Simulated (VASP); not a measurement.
# Al2O3 (R-3c) in VASP: a series of runs, part 2 of 3

VASP 6.6.1.

### 3 Relaxation of cell and atoms, PBEsol

Contents of INCAR:

```
SYSTEM = Al2O3
PREC = Accurate
ENCUT = 600
EDIFF = 1E-6
ISMEAR = 0
SIGMA = 0.02
LREAL = .FALSE.
LASPH = .TRUE.
NELM = 60
ALGO = Normal
ISIF = 3
LWAVE = .FALSE.
LCHARG = .FALSE.
GGA = PS
IBRION = 2
NSW = 60
EDIFFG = -0.02
KPAR = 2
```

Contents of KPOINTS:

```
regular mesh
0
G
  2 2 2
  0 0 0
```

Contents of POSCAR:

```
Al2O3
1.0
    2.4025136100      1.3870918800      4.3720844200
   -2.4025136100      1.3870918800      4.3720844200
    0.0000000000     -2.7741837600      4.3720844200
Al O
4 6
Direct
    0.6479040000      0.6479040000      0.6479040000
    0.8520960000      0.8520960000      0.8520960000
    0.1479040000      0.1479040000      0.1479040000
    0.3520960000      0.3520960000      0.3520960000
    0.4438545000      0.0561455000      0.7500000000
    0.9438545000      0.2500000000      0.5561455000
    0.0561455000      0.7500000000      0.4438545000
    0.7500000000      0.4438545000      0.0561455000
    0.2500000000      0.5561455000      0.9438545000
    0.5561455000      0.9438545000      0.2500000000
```

Potentials or basis: VASP PAW PBE potentials, release 64 (Al, O).

Started as:

```
cat potpaw_PBE.64/Al/POTCAR potpaw_PBE.64/O/POTCAR > POTCAR
mpirun -np 4 vasp_std > vasp.out
```

OUTCAR:

```text
SYSTEM = Al2O3
   PREC = Accurate
   ENCUT = 600
   EDIFF = 1E-6
   ISMEAR = 0
   LREAL = .FALSE.
   LASPH = .TRUE.
   NELM = 60
   ISIF = 3
   GGA = PS
   IBRION = 2
   NSW = 60
   EDIFFG = -0.02

 ion  position               nearest neighbor table
   1  0.648  0.648  0.648-   6 1.87  10 1.87   9 1.87   5 1.99   8 1.99   7 1.99   2 2.68   4 2.82
                             4 2.82   4 2.82   2 3.25   2 3.25   2 3.25
   2  0.852  0.852  0.852-   9 1.87  10 1.87   6 1.87   5 1.99   7 1.99   8 1.99   1 2.68   3 2.82
                             3 2.82   3 2.82   1 3.25   1 3.25   1 3.25
   3  0.148  0.148  0.148-   8 1.87   5 1.87   7 1.87  10 1.99   6 1.99   9 1.99   4 2.68   2 2.82
                             2 2.82   2 2.82   4 3.25   4 3.25   4 3.25
   4  0.352  0.352  0.352-   7 1.87   5 1.87   8 1.87  10 1.99   9 1.99   6 1.99   3 2.68   1 2.82
                             1 2.82   1 2.82   3 3.25   3 3.25   3 3.25
   5  0.444  0.056  0.750-   3 1.87   4 1.87   1 1.99   2 1.99
   6  0.944  0.250  0.556-   1 1.87   2 1.87   3 1.99   4 1.99
   7  0.056  0.750  0.444-   4 1.87   3 1.87   2 1.99   1 1.99
   8  0.750  0.444  0.056-   3 1.87   4 1.87   1 1.99   2 1.99
   9  0.250  0.556  0.944-   2 1.87   1 1.87   4 1.99   3 1.99
  10  0.556  0.944  0.250-   1 1.87   2 1.87   3 1.99   4 1.99

  LATTYP: Found a trigonal (rhomboedric) cell.
 ALAT       =     5.1779549733
 COS(alpha) =     0.5694286091

  Lattice vectors:

 A1 = (   2.4025136100,   1.3870918800,   4.3720844200)
 A2 = (  -2.4025136100,   1.3870918800,   4.3720844200)
 A3 = (   0.0000000000,  -2.7741837600,   4.3720844200)

Analysis of symmetry for initial positions (statically):
=====================================================================
 Subroutine PRICEL returns:
 Original cell was already a primitive cell.

 Routine SETGRP: Setting up the symmetry group for a
 trigonal (rhombohedral) supercell.

 Subroutine GETGRP returns: Found 12 space group operations
 (whereof  6 operations were pure point group operations)
 out of a pool of 12 trial point group operations.

The static configuration has the point symmetry S_6 .
 The point group associated with its full space group is D_3d.

Analysis of symmetry for dynamics (positions and initial velocities):
=====================================================================
 Subroutine PRICEL returns:
 Original cell was already a primitive cell.

 Routine SETGRP: Setting up the symmetry group for a
 trigonal (rhombohedral) supercell.

 Subroutine GETGRP returns: Found 12 space group operations
 (whereof  6 operations were pure point group operations)
 out of a pool of 12 trial point group operations.

The dynamic configuration has the point symmetry S_6 .
 The point group associated with its full space group is D_3d.

 Subroutine INISYM returns: Found 12 space group operations
 (whereof  6 operations are pure point group operations),
 and found     1 'primitive' translations

----------------------------------------------------------------------------------------

                                     Primitive cell

  volume of cell :      87.4200

  direct lattice vectors                    reciprocal lattice vectors
     2.402513610  1.387091880  4.372084420     0.208115366  0.120155463  0.076241285
[... 42 lines left out ...]
     0.104057683  0.060077731  0.038120642     0.500000000 -0.000000000  0.000000000
    -0.104057683  0.060077731  0.038120642    -0.000000000  0.500000000  0.000000000
     0.000000000 -0.120155463  0.038120642     0.000000000  0.000000000  0.500000000

  Length of vectors
     0.126057600  0.126057600  0.126057600

  Shift w.r.t. Gamma in fractional coordinates (k-lattice)
     0.000000000  0.000000000  0.000000000

 Subroutine IBZKPT returns following result:
 ===========================================

 Found      4 irreducible k-points:

 Following reciprocal coordinates:
            Coordinates               Weight
  0.000000  0.000000  0.000000      1.000000
  0.500000  0.000000 -0.000000      3.000000
  0.500000  0.500000 -0.000000      3.000000
  0.500000  0.500000  0.500000      1.000000
   k-points           NKPTS =      4   k-points in BZ     NKDIM =      4   number of bands    NBANDS=     30
   number of dos      NEDOS =    301   number of ions     NIONS =     10
   total plane-waves  NPLWV =  74088
   dimension x,y,z NGX =    42 NGY =   42 NGZ =   42
   dimension x,y,z NGXF=    84 NGYF=   84 NGZF=   84
   ions per type =               4   6
   NGX,Y,Z   is equivalent  to a cutoff of  13.48, 13.48, 13.48 a.u.
   NGXF,Y,Z  is equivalent  to a cutoff of  26.97, 26.97, 26.97 a.u.
 SYSTEM =  Al2O3
   PREC   = accura    normal or accurate (medium, high low for compatibility)
   ISTART =      0    job   : 0-new  1-cont  2-samecut
   ICHARG =      2    charge: 1-file 2-atom 10-const
   ISPIN  =      1    spin polarized calculation?
   LNONCOLLINEAR =      F non collinear calculations
   LSORBIT =      F    spin-orbit coupling
   LASPH  =      T    aspherical Exc in radial PAW
   ENCUT  =  600.0 eV  44.10 Ry    6.64 a.u.  10.34 10.34 10.34*2*pi/ulx,y,z
   NELM   =     60;   NELMIN=  2; NELMDL= -5     # of ELM steps
   EDIFF  = 0.1E-05   stopping-criterion for ELM
   LREAL  =      F    real-space projection
   EDIFFG = -.2E-01   stopping-criterion for IOM
   NSW    =     60    number of steps for IOM
   IBRION =      2    ionic relax: 0-MD 1-quasi-New 2-CG
   NFREE  =      1    steps in history (QN), initial steepest desc. (CG)
   ISIF   =      3    stress and relaxation
   ISYM   =      2    0-nonsym 1-usesym 2-fastsym
   POTIM  = 0.5000    time-step for ionic-motion
   TEBEG  =    0.0;   TEEND  =   0.0 temperature during run
   PSTRESS=    0.0 pullay stress
   NELECT =      48.0000    total number of electrons
   NUPDOWN=      -1.0000    fix difference up-down
   EMIN   =  10.00;   EMAX   =-10.00  energy-range for DOS
   EFERMI =   0.00;   METHOD = LEGACY
   ISMEAR =     0;   SIGMA  =   0.02  broadening in eV -4-tet -1-fermi 0-gaus
   EFERMI_NEDOS =   21; number of points for ismear=-14 and -15
   IALGO  =     38    algorithm
   IMIX   =      4    mixing-type and parameters
     AMIX     =   0.40;   BMIX     =  1.00
     AMIX_MAG =   1.60;   BMIX_MAG =  1.00
  volume/ion in A,a.u.               =       8.74        58.99
  Fermi-wavevector in a.u.,A,eV,Ry     =   1.340556  2.533283 24.450898  1.797090
  Thomas-Fermi vector in A             =   2.468859
   LORBIT       =      0    0 simple, 1 ext, 2 COOP (PROOUT), +10 PAW based schemes
   GGA     = PS    functional components
   LHFCALC =     F    Hartree Fock is set to
   AEXX    =    0.0000 exact exchange contribution
   IVDW    =     0    specifies the selected vdW correction
   LEPSILON=     F    determine dielectric tensor
   LRPA    =     F    only Hartree local field effects (RPA)
 conjugate gradient relaxation of ions
 non-spin polarized calculation
 Gauss-broadening in eV      SIGMA  =   0.02
  energy-cutoff  :      600.00
  volume of cell :       87.42
 maximum number of plane-waves:      2964
 NGX is ok and might be reduce to    42
   NGX = 21   NGY = 21   NGZ = 21

--------------------------------------- Ionic step        1  -------------------------------------------

 number of electron      47.9999999 magnetization

 Free energy of the ion-electron system (eV)
  ---------------------------------------------------
  ext. energy  EPLUGINS =         0.00000000
  ---------------------------------------------------
  free energy    TOTEN  =       -78.59782881 eV

  energy without entropy =      -78.59782881  energy(sigma->0) =      -78.59782881

------------------------ aborting loop because EDIFF is reached ----------------------------------------

  FORCE on cell =-STRESS in cart. coord.  units (eV):
  Direction    XX          YY          ZZ          XY          YZ          ZX
  --------------------------------------------------------------------------------------
  -------------------------------------------------------------------------------------
  Total       -2.7557385     -2.7557385     -3.0476192      0.0000000     -0.0000000     -0.0000000
  in kB      -50.5053880    -50.5053880    -55.8547872      0.0000000     -0.0000000     -0.0000000
  external PRESSURE =     -52.2885211 kB  Pullay stress =       0.0000000 kB
[... 119 lines left out ...]
--------------------------------------- Ionic step        4  -------------------------------------------

 number of electron      48.0000001 magnetization

 Free energy of the ion-electron system (eV)
  ---------------------------------------------------
  ext. energy  EPLUGINS =         0.00000000
  ---------------------------------------------------
  free energy    TOTEN  =       -78.63017987 eV

  energy without entropy =      -78.63017987  energy(sigma->0) =      -78.63017987

 E-fermi :   6.1598     XC(G=0): -11.9141

 val. band max:        5.9784358274   @ k =   0.0000   0.0000   0.0000
 cond. band min:      12.0413844253   @ k =   0.0000   0.0000   0.0000
 fundamental gap:      6.0629485979
 Fermi energy:         6.1597564225

 k-point     1 :       0.0000    0.0000    0.0000
  band No.  band energies     occupation
      1     -13.1877      2.00000
      2     -10.8255      2.00000
      3     -10.5421      2.00000
      4     -10.5421      2.00000
      5     -10.2190      2.00000
      6     -10.2190      2.00000
[... 158 lines left out ...]
  FREE ENERGIE OF THE ION-ELECTRON SYSTEM (eV)
  ---------------------------------------------------
  free  energy   TOTEN  =       -78.6301798702 eV

  energy  without entropy=      -78.6301798702  energy(sigma->0) =      -78.63017987

 reached required accuracy - stopping structural energy minimisation
```

Run time: 17 s. Hardware: 4 MPI ranks of Intel Xeon Platinum 8488C (Sapphire Rapids), shared host; peak memory 0.19 GiB.

Results:

- Free energy: -78.6302 eV
- Relaxed volume: 8.54 Å³/atom
- Relaxed cell: a = 5.137 Å, b = 5.137 Å, c = 5.137 Å, α = 55.32°, β = 55.32°, γ = 55.32°
- Space group after relaxing (to 0.05 Å): R-3c (No. 167)
- Energy gained by relaxing: 3.2 meV/atom
- Ionic steps: 4
- Pressure after relaxing: 0.1 GPa
- Largest force after relaxing: 0.013 eV/Å
- Band gap on the k mesh: 6.06 eV, direct

Forces in eV/Å, atoms in the order of the input:
```
Al   0.000  0.000  0.002
Al   0.000  0.000 -0.002
Al   0.000  0.000  0.002
Al   0.000  0.000 -0.002
O   -0.013  0.000  0.000
O   -0.006 -0.011  0.000
O    0.006  0.011  0.000
O    0.006 -0.011  0.000
O   -0.006  0.011  0.000
O    0.013  0.000  0.000
```

The path:
```
step  energy change (eV)  largest force (eV/Å)  pressure (GPa)  volume (Å³)
   1              0.0000                0.0221           -5.23        87.42
   2             -0.0080                0.0437            4.89        83.86
   3             -0.0324                0.0117            0.00        85.49
   4             -0.0324                0.0126            0.11        85.45
```

Final structure:
```
Al O
1.0
     2.38494    1.37694    4.33671
    -2.38494    1.37694    4.33671
     0.00000   -2.75389    4.33671
Al O
4 6
Direct
  0.64790 0.64790 0.64790
  0.85210 0.85210 0.85210
  0.14790 0.14790 0.14790
  0.35210 0.35210 0.35210
  0.44398 0.05602 0.75000
  0.94398 0.25000 0.55602
  0.05602 0.75000 0.44398
  0.75000 0.44398 0.05602
  0.25000 0.55602 0.94398
  0.55602 0.94398 0.25000
```

Caveat: the k mesh is coarse (spacing up to 0.79 Å⁻¹), so the values aren't converged; the PAW data sets were made with another functional, which shifts forces and pressure a little.

[end of part 2 of 3]
